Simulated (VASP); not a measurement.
# CdS (I-4m2) in VASP: dielectric tensor with r2SCAN

Aim: the dielectric tensor of CdS with r2SCAN.

Program: VASP 6.6.1. These are calculated values, not measurements. Logs are shortened: lines on timing, memory, paths and dates and some standing lists are left out, and cuts for length are marked.

## 1. The cell of the first run

Symmetry: I-4m2, No. 119, tetragonal system. Conventional cell: a = 4.157 Å, b = 4.157 Å, c = 5.702 Å, α = 90.00°, β = 90.00°, γ = 90.00°. Within 3.3 Å of Cd (site symmetry -4m2) lie 4 S at 2.52 Å. Within 3.3 Å of S (site symmetry -4m2) lie 4 Cd at 2.52 Å.

## 2. Dielectric tensor, r2SCAN (uniaxial z strain -3.0%)

The input, INCAR:

```
PREC = Accurate
ENCUT = 520
EDIFF = 1E-8
ISMEAR = 0
SIGMA = 0.01
LREAL = False
LASPH = True
NELM = 60
ALGO = Normal
ISIF = 2
LWAVE = False
LCHARG = False
METAGGA = R2SCAN
LMIXTAU = True
LCALCEPS = True
```

The input, KPOINTS:

```
Automatic mesh
0
Gamma
  6 6 6
```

The input, POSCAR:

```
CdS
1.0
    0.0000000000      2.9392148430      2.8510383978
    2.9392148430      0.0000000000      2.8510383978
    2.9392148430      2.9392148430      0.0000000000
Cd S
1 1
Direct
    0.0000000000      0.0000000000      0.0000000000
    0.2500000000      0.2500000000      0.2500000000
```

Potentials or basis: VASP PAW PBE potentials, release 64 (Cd, S).

On the command line:

```sh
> cat potpaw_PBE.64/Cd/POTCAR potpaw_PBE.64/S/POTCAR > POTCAR
> mpirun -np 1 vasp_std > vasp.out
```

OUTCAR:

```text
PREC = Accurate
   ENCUT = 520
   EDIFF = 1E-8
   ISMEAR = 0
   LREAL = False
   LASPH = True
   NELM = 60
   ISIF = 2
   METAGGA = R2SCAN

 ion  position               nearest neighbor table
   1  0.000  0.000  0.000-   2 2.52   2 2.52   2 2.52   2 2.52
   2  0.250  0.250  0.250-   1 2.52   1 2.52   1 2.52   1 2.52

  LATTYP: Found a body centered tetragonal cell.
 ALAT       =     4.1566774937
 C/A-ratio  =     1.3717871555

  Lattice vectors:

 A1 = (   0.0000000000,  -2.9392148430,  -2.8510383978)
 A2 = (   0.0000000000,   2.9392148430,  -2.8510383978)
 A3 = (   2.9392148430,   0.0000000000,   2.8510383978)

Analysis of symmetry for initial positions (statically):
=====================================================================
 Subroutine PRICEL returns:
 Original cell was already a primitive cell.

 Routine SETGRP: Setting up the symmetry group for a
 body centered tetragonal supercell.

 Subroutine GETGRP returns: Found  8 space group operations
 (whereof  8 operations were pure point group operations)
 out of a pool of 16 trial point group operations.

The static configuration has the point symmetry D_2d.

Analysis of symmetry for dynamics (positions and initial velocities):
=====================================================================
 Subroutine PRICEL returns:
 Original cell was already a primitive cell.

 Routine SETGRP: Setting up the symmetry group for a
 body centered tetragonal supercell.

 Subroutine GETGRP returns: Found  8 space group operations
 (whereof  8 operations were pure point group operations)
 out of a pool of 16 trial point group operations.

The dynamic configuration has the point symmetry D_2d.

 Subroutine INISYM returns: Found  8 space group operations
 (whereof  8 operations are pure point group operations),
 and found     1 'primitive' translations

----------------------------------------------------------------------------------------

                                     Primitive cell

  volume of cell :      49.2601

  direct lattice vectors                    reciprocal lattice vectors
     0.000000000  2.939214843  2.851038398    -0.170113458  0.170113458  0.175374699
     2.939214843  0.000000000  2.851038398     0.170113458 -0.170113458  0.175374699
     2.939214843  2.939214843  0.000000000     0.170113458  0.170113458 -0.175374699

  length of vectors
     4.094802051  4.094802051  4.156677494     0.297713725  0.297713725  0.297713725

  position of ions in fractional coordinates (direct lattice)
     0.000000000  0.000000000  0.000000000
     0.250000000  0.250000000  0.250000000

  ion indices of the primitive-cell ions
   primitive index   ion index
                 1           1
                 2           2

----------------------------------------------------------------------------------------

 KPOINTS: Automatic mesh

Automatic generation of k-mesh.
 Grid dimensions read from file:
 generate k-points for:    6    6    6

 Generating k-lattice:

  Cartesian coordinates                     Fractional coordinates (reciprocal lattice)
    -0.028352243  0.028352243  0.029229116     0.166666667  0.000000000  0.000000000
     0.028352243 -0.028352243  0.029229116     0.000000000  0.166666667  0.000000000
     0.028352243  0.028352243 -0.029229116    -0.000000000 -0.000000000  0.166666667

  Length of vectors
     0.049618954  0.049618954  0.049618954

  Shift w.r.t. Gamma in fractional coordinates (k-lattice)
     0.000000000  0.000000000  0.000000000

 Subroutine IBZKPT returns following result:
 ===========================================

 Found     30 irreducible k-points:

 Following reciprocal coordinates:
[... 33 lines left out ...]
   NGXF,Y,Z  is equivalent  to a cutoff of  24.36, 24.36, 25.60 a.u.
 SYSTEM =  unknown system
   PREC   = accura    normal or accurate (medium, high low for compatibility)
   ISTART =      0    job   : 0-new  1-cont  2-samecut
   ICHARG =      2    charge: 1-file 2-atom 10-const
   ISPIN  =      1    spin polarized calculation?
   LNONCOLLINEAR =      F non collinear calculations
   LSORBIT =      F    spin-orbit coupling
   LASPH  =      T    aspherical Exc in radial PAW
   ENCUT  =  520.0 eV  38.22 Ry    6.18 a.u.   7.61  7.61  7.73*2*pi/ulx,y,z
   NELM   =     60;   NELMIN=  2; NELMDL= -5     # of ELM steps
   EDIFF  = 0.1E-07   stopping-criterion for ELM
   LREAL  =      F    real-space projection
   EDIFFG = 0.1E-06   stopping-criterion for IOM
   NSW    =      0    number of steps for IOM
   IBRION =     -1    ionic relax: 0-MD 1-quasi-New 2-CG
   NFREE  =      0    steps in history (QN), initial steepest desc. (CG)
   ISIF   =      2    stress and relaxation
   ISYM   =      2    0-nonsym 1-usesym 2-fastsym
   POTIM  = 0.5000    time-step for ionic-motion
   TEBEG  =    0.0;   TEEND  =   0.0 temperature during run
   PSTRESS=    0.0 pullay stress
   NELECT =      18.0000    total number of electrons
   NUPDOWN=      -1.0000    fix difference up-down
   EMIN   =  10.00;   EMAX   =-10.00  energy-range for DOS
   EFERMI =   0.00;   METHOD = LEGACY
   ISMEAR =     0;   SIGMA  =   0.01  broadening in eV -4-tet -1-fermi 0-gaus
   EFERMI_NEDOS =   21; number of points for ismear=-14 and -15
   IALGO  =     38    algorithm
   IMIX   =      4    mixing-type and parameters
     AMIX     =   0.40;   BMIX     =  1.00
     AMIX_MAG =   1.60;   BMIX_MAG =  1.00
  volume/ion in A,a.u.               =      24.63       166.21
  Fermi-wavevector in a.u.,A,eV,Ry     =   1.170399  2.211732 18.637705  1.369833
  Thomas-Fermi vector in A             =   2.306858
   LORBIT       =      0    0 simple, 1 ext, 2 COOP (PROOUT), +10 PAW based schemes
   METAGGA = R2SCAN    functional components
   LHFCALC =     F    Hartree Fock is set to
   AEXX    =    0.0000 exact exchange contribution
   IVDW    =     0    specifies the selected vdW correction
   LEPSILON=     F    determine dielectric tensor
   LRPA    =     F    only Hartree local field effects (RPA)
   LRPA       =     F
 non-spin polarized calculation
 Gauss-broadening in eV      SIGMA  =   0.01
  energy-cutoff  :      520.00
  volume of cell :       49.26
 maximum number of plane-waves:      1338
   NGX = 15   NGY = 15   NGZ = 15

 number of electron      18.0000002 magnetization

 Free energy of the ion-electron system (eV)
  ---------------------------------------------------
  ext. energy  EPLUGINS =         0.00000000
  ---------------------------------------------------
  free energy    TOTEN  =       -29.67068519 eV

  energy without entropy =      -29.67068519  energy(sigma->0) =      -29.67068519

 E-fermi :   1.2514     XC(G=0):  -9.7700

 val. band max:        1.1720025147   @ k =   0.0000   0.0000   0.0000
 cond. band min:   10000.0000000000   @ k =   0.0000   0.0000   0.0000
 fundamental gap:   9998.8279974853
 Fermi energy:         1.2513575176

 k-point     1 :       0.0000    0.0000    0.0000
  band No.  band energies     occupation
      1     -11.8060      2.00000
      2      -6.8871      2.00000
      3      -6.8861      2.00000
      4      -6.8685      2.00000
      5      -6.3630      2.00000
      6      -6.3515      2.00000
      7       1.0834      2.00000
      8       1.0840      2.00000
      9       1.1720      2.00000
     10   10000.0000      0.00000
     11   10000.0000      0.00000
     12   10000.0000      0.00000
     13   10000.0000      0.00000
[... 354 lines left out ...]
  band No.  band energies     occupation
      1     -11.2732      2.00000
      2      -6.6527      2.00000
      3      -6.5624      2.00000
      4      -6.4957      2.00000
      5      -6.2915      2.00000
      6      -5.9315      2.00000
      7      -2.7684      2.00000
      8      -1.0659      2.00000
      9      -0.5227      2.00000
     10   10000.0000      0.00000
     11   10000.0000      0.00000
     12   10000.0000      0.00000
     13   10000.0000      0.00000

 [... further k-points ...]

------------------------ aborting loop because EDIFF is reached ----------------------------------------

            Ionic dipole moment: p[ion]=(     8.81764     8.81764     8.55312 ) |e| Angst

 Total electronic dipole moment: p[elc]=(     0.00583     0.00583     0.01742 ) |e| Angst

 MACROSCOPIC STATIC DIELECTRIC TENSOR (including local field effects)
 ------------------------------------------------------
           5.411185     0.000000     0.000000
           0.000000     5.411185     0.000000
           0.000000     0.000000     5.317434
 ------------------------------------------------------

 PIEZOELECTRIC TENSOR (including local field effects) (e Angst)
          XX          YY          ZZ          XY          YZ          ZX
  --------------------------------------------------------------------------------
  x     0.00000    -0.00000     0.00000     0.00000    -1.79960     0.00000
  y    -0.00000     0.00000     0.00000     0.00000     0.00000    -1.79959
  z     0.00000     0.00000     0.00000    -1.89139     0.00000     0.00000

 PIEZOELECTRIC TENSOR (including local field effects) (C/m^2)
          XX          YY          ZZ          XY          YZ          ZX
  --------------------------------------------------------------------------------
  x     0.00000    -0.00000     0.00000     0.00000    -0.58531     0.00000
  y    -0.00000     0.00000     0.00000     0.00000     0.00000    -0.58531
  z     0.00000     0.00000     0.00000    -0.61517     0.00000     0.00000

 BORN EFFECTIVE CHARGES (including local field effects) (in |e|, cummulative output)
 ---------------------------------------------------------------------------------
 ion    1
    1     2.17442     0.00000     0.00000
    2     0.00000     2.17442     0.00000
    3     0.00000     0.00000     2.11341
 ion    2
    1    -2.17442     0.00000    -0.00000
    2     0.00000    -2.17442    -0.00000
    3     0.00000     0.00000    -2.11341

  FORCE on cell =-STRESS in cart. coord.  units (eV):
  Direction    XX          YY          ZZ          XY          YZ          ZX
  --------------------------------------------------------------------------------------
  -------------------------------------------------------------------------------------
  Total        0.6561770      0.6561770      0.7913049      0.0000000      0.0000000      0.0000000
  in kB       21.3420378     21.3420378     25.7370459      0.0000000      0.0000000      0.0000000
  external PRESSURE =      22.8070405 kB  Pullay stress =       0.0000000 kB

 VOLUME and BASIS-vectors are now :
 -----------------------------------------------------------------------------
  energy-cutoff  :      520.00
  volume of cell :       49.26
      direct lattice vectors                 reciprocal lattice vectors
     0.000000000  2.939214843  2.851038398    -0.170113458  0.170113458  0.175374699
     2.939214843  0.000000000  2.851038398     0.170113458 -0.170113458  0.175374699
     2.939214843  2.939214843  0.000000000     0.170113458  0.170113458 -0.175374699

 POSITION                                       TOTAL-FORCE (eV/Angst)
 -----------------------------------------------------------------------------------
      0.00000      0.00000      0.00000        -0.000000     -0.000000      0.000000
      1.46961      1.46961      1.42552         0.000000      0.000000     -0.000000
 -----------------------------------------------------------------------------------
    total drift:                               -0.000066     -0.000066     -0.000110

  FREE ENERGIE OF THE ION-ELECTRON SYSTEM (eV)
  ---------------------------------------------------
  free  energy   TOTEN  =       -29.6706851888 eV

  energy  without entropy=      -29.6706851888  energy(sigma->0) =      -29.67068519
```

It took 61 min on 1 thread of AMD EPYC 7R13 (Zen 3), shared host; peak memory 0.39 GiB.

What came out:

| Item | Value |
| --- | --- |
| Band gap on the k mesh | 1.55 eV |
| Electronic dielectric tensor (diagonal) | 5.41, 5.41, 5.32 |
| Born charges (mean of the diagonal) | Cd +2.15; S -2.15 e |

Levels at points of the mesh, in eV from the valence-band top:
```
           k point  band 6  band 7  band 8  band 9  band 10  band 11  band 12  band 13
(0.00, 0.00, 0.00)   -7.52   -0.09   -0.09    0.00     1.55     7.02     7.02     7.02
(0.50, 0.00, 0.00)   -7.14   -4.57   -0.90   -0.77     3.42     7.30     7.55     7.88
(0.50, 0.50, 0.00)   -7.02   -3.95   -2.09   -2.09     3.70     4.52    10.00    11.48
(0.50, 0.00, 0.50)   -7.09   -4.13   -1.99   -1.94     3.81     4.80     9.66    11.36
```

Electronic dielectric tensor:
```
5.41 0.00 0.00
0.00 5.41 0.00
0.00 0.00 5.32
```

Born effective charge tensors (e):
atom 1, Cd
```
2.17 0.00 0.00
0.00 2.17 0.00
0.00 0.00 2.11
```
atom 2, S
```
-2.17  0.00  0.00
 0.00 -2.17  0.00
 0.00  0.00 -2.11
```

Dipole moments of the cell (e·Å, modulo the quantum; the electronic one includes what the last applied field induces): ionic 8.818, 8.818, 8.553; electronic 0.006, 0.006, 0.017

Caveat: the cell differs from its parent crystal (uniaxial z strain -3.0%); the PAW data sets were made with another functional, which shifts forces and pressure a little.

Where the log of VASP gives a gap of about 10000 eV, its empty bands hold a placeholder energy. The results here don't use that gap.

A second look at the settings:

There is a warning in the output of the VASP run above:

```
One or more components of EFIELD_PEAD are too large for comfort. In
all probability, you are too near to the onset of Zener tunneling.
Possible SOLUTIONS:
) Choose a smaller electric field.
) Use a less dense grid of k-points.
```

The finite field is too strong for this gap and k mesh. Near the onset of Zener tunnelling the polarised state is no longer stable, and the response needn't be linear. A weaker field also needs a tight EDIFF, as the signal shrinks with it.

So the calculation was run again with this line in the INCAR, all else as before:

```
EFIELD_PEAD = 0.002 0.002 0.002
```

The warning no longer appears.

|  | first run | second run |
| --- | --- | --- |
| electronic dielectric constant, mean of the diagonal | 5.38 | 5.36 |
| largest Born charge in size, mean of the diagonal (e) | 2.15 | 2.25 |

With the change the largest Born charge rises by 0.10 e. The weaker field's signal is nearer the noise of the electronic convergence, so the difference is a guide to the uncertainty rather than a correction.

Both runs used VASP 6.6.1, the later one in a build with local bug fixes that don't change this comparison. The second took 11 min on one core of an Intel Xeon 6975P-C, on a shared host.
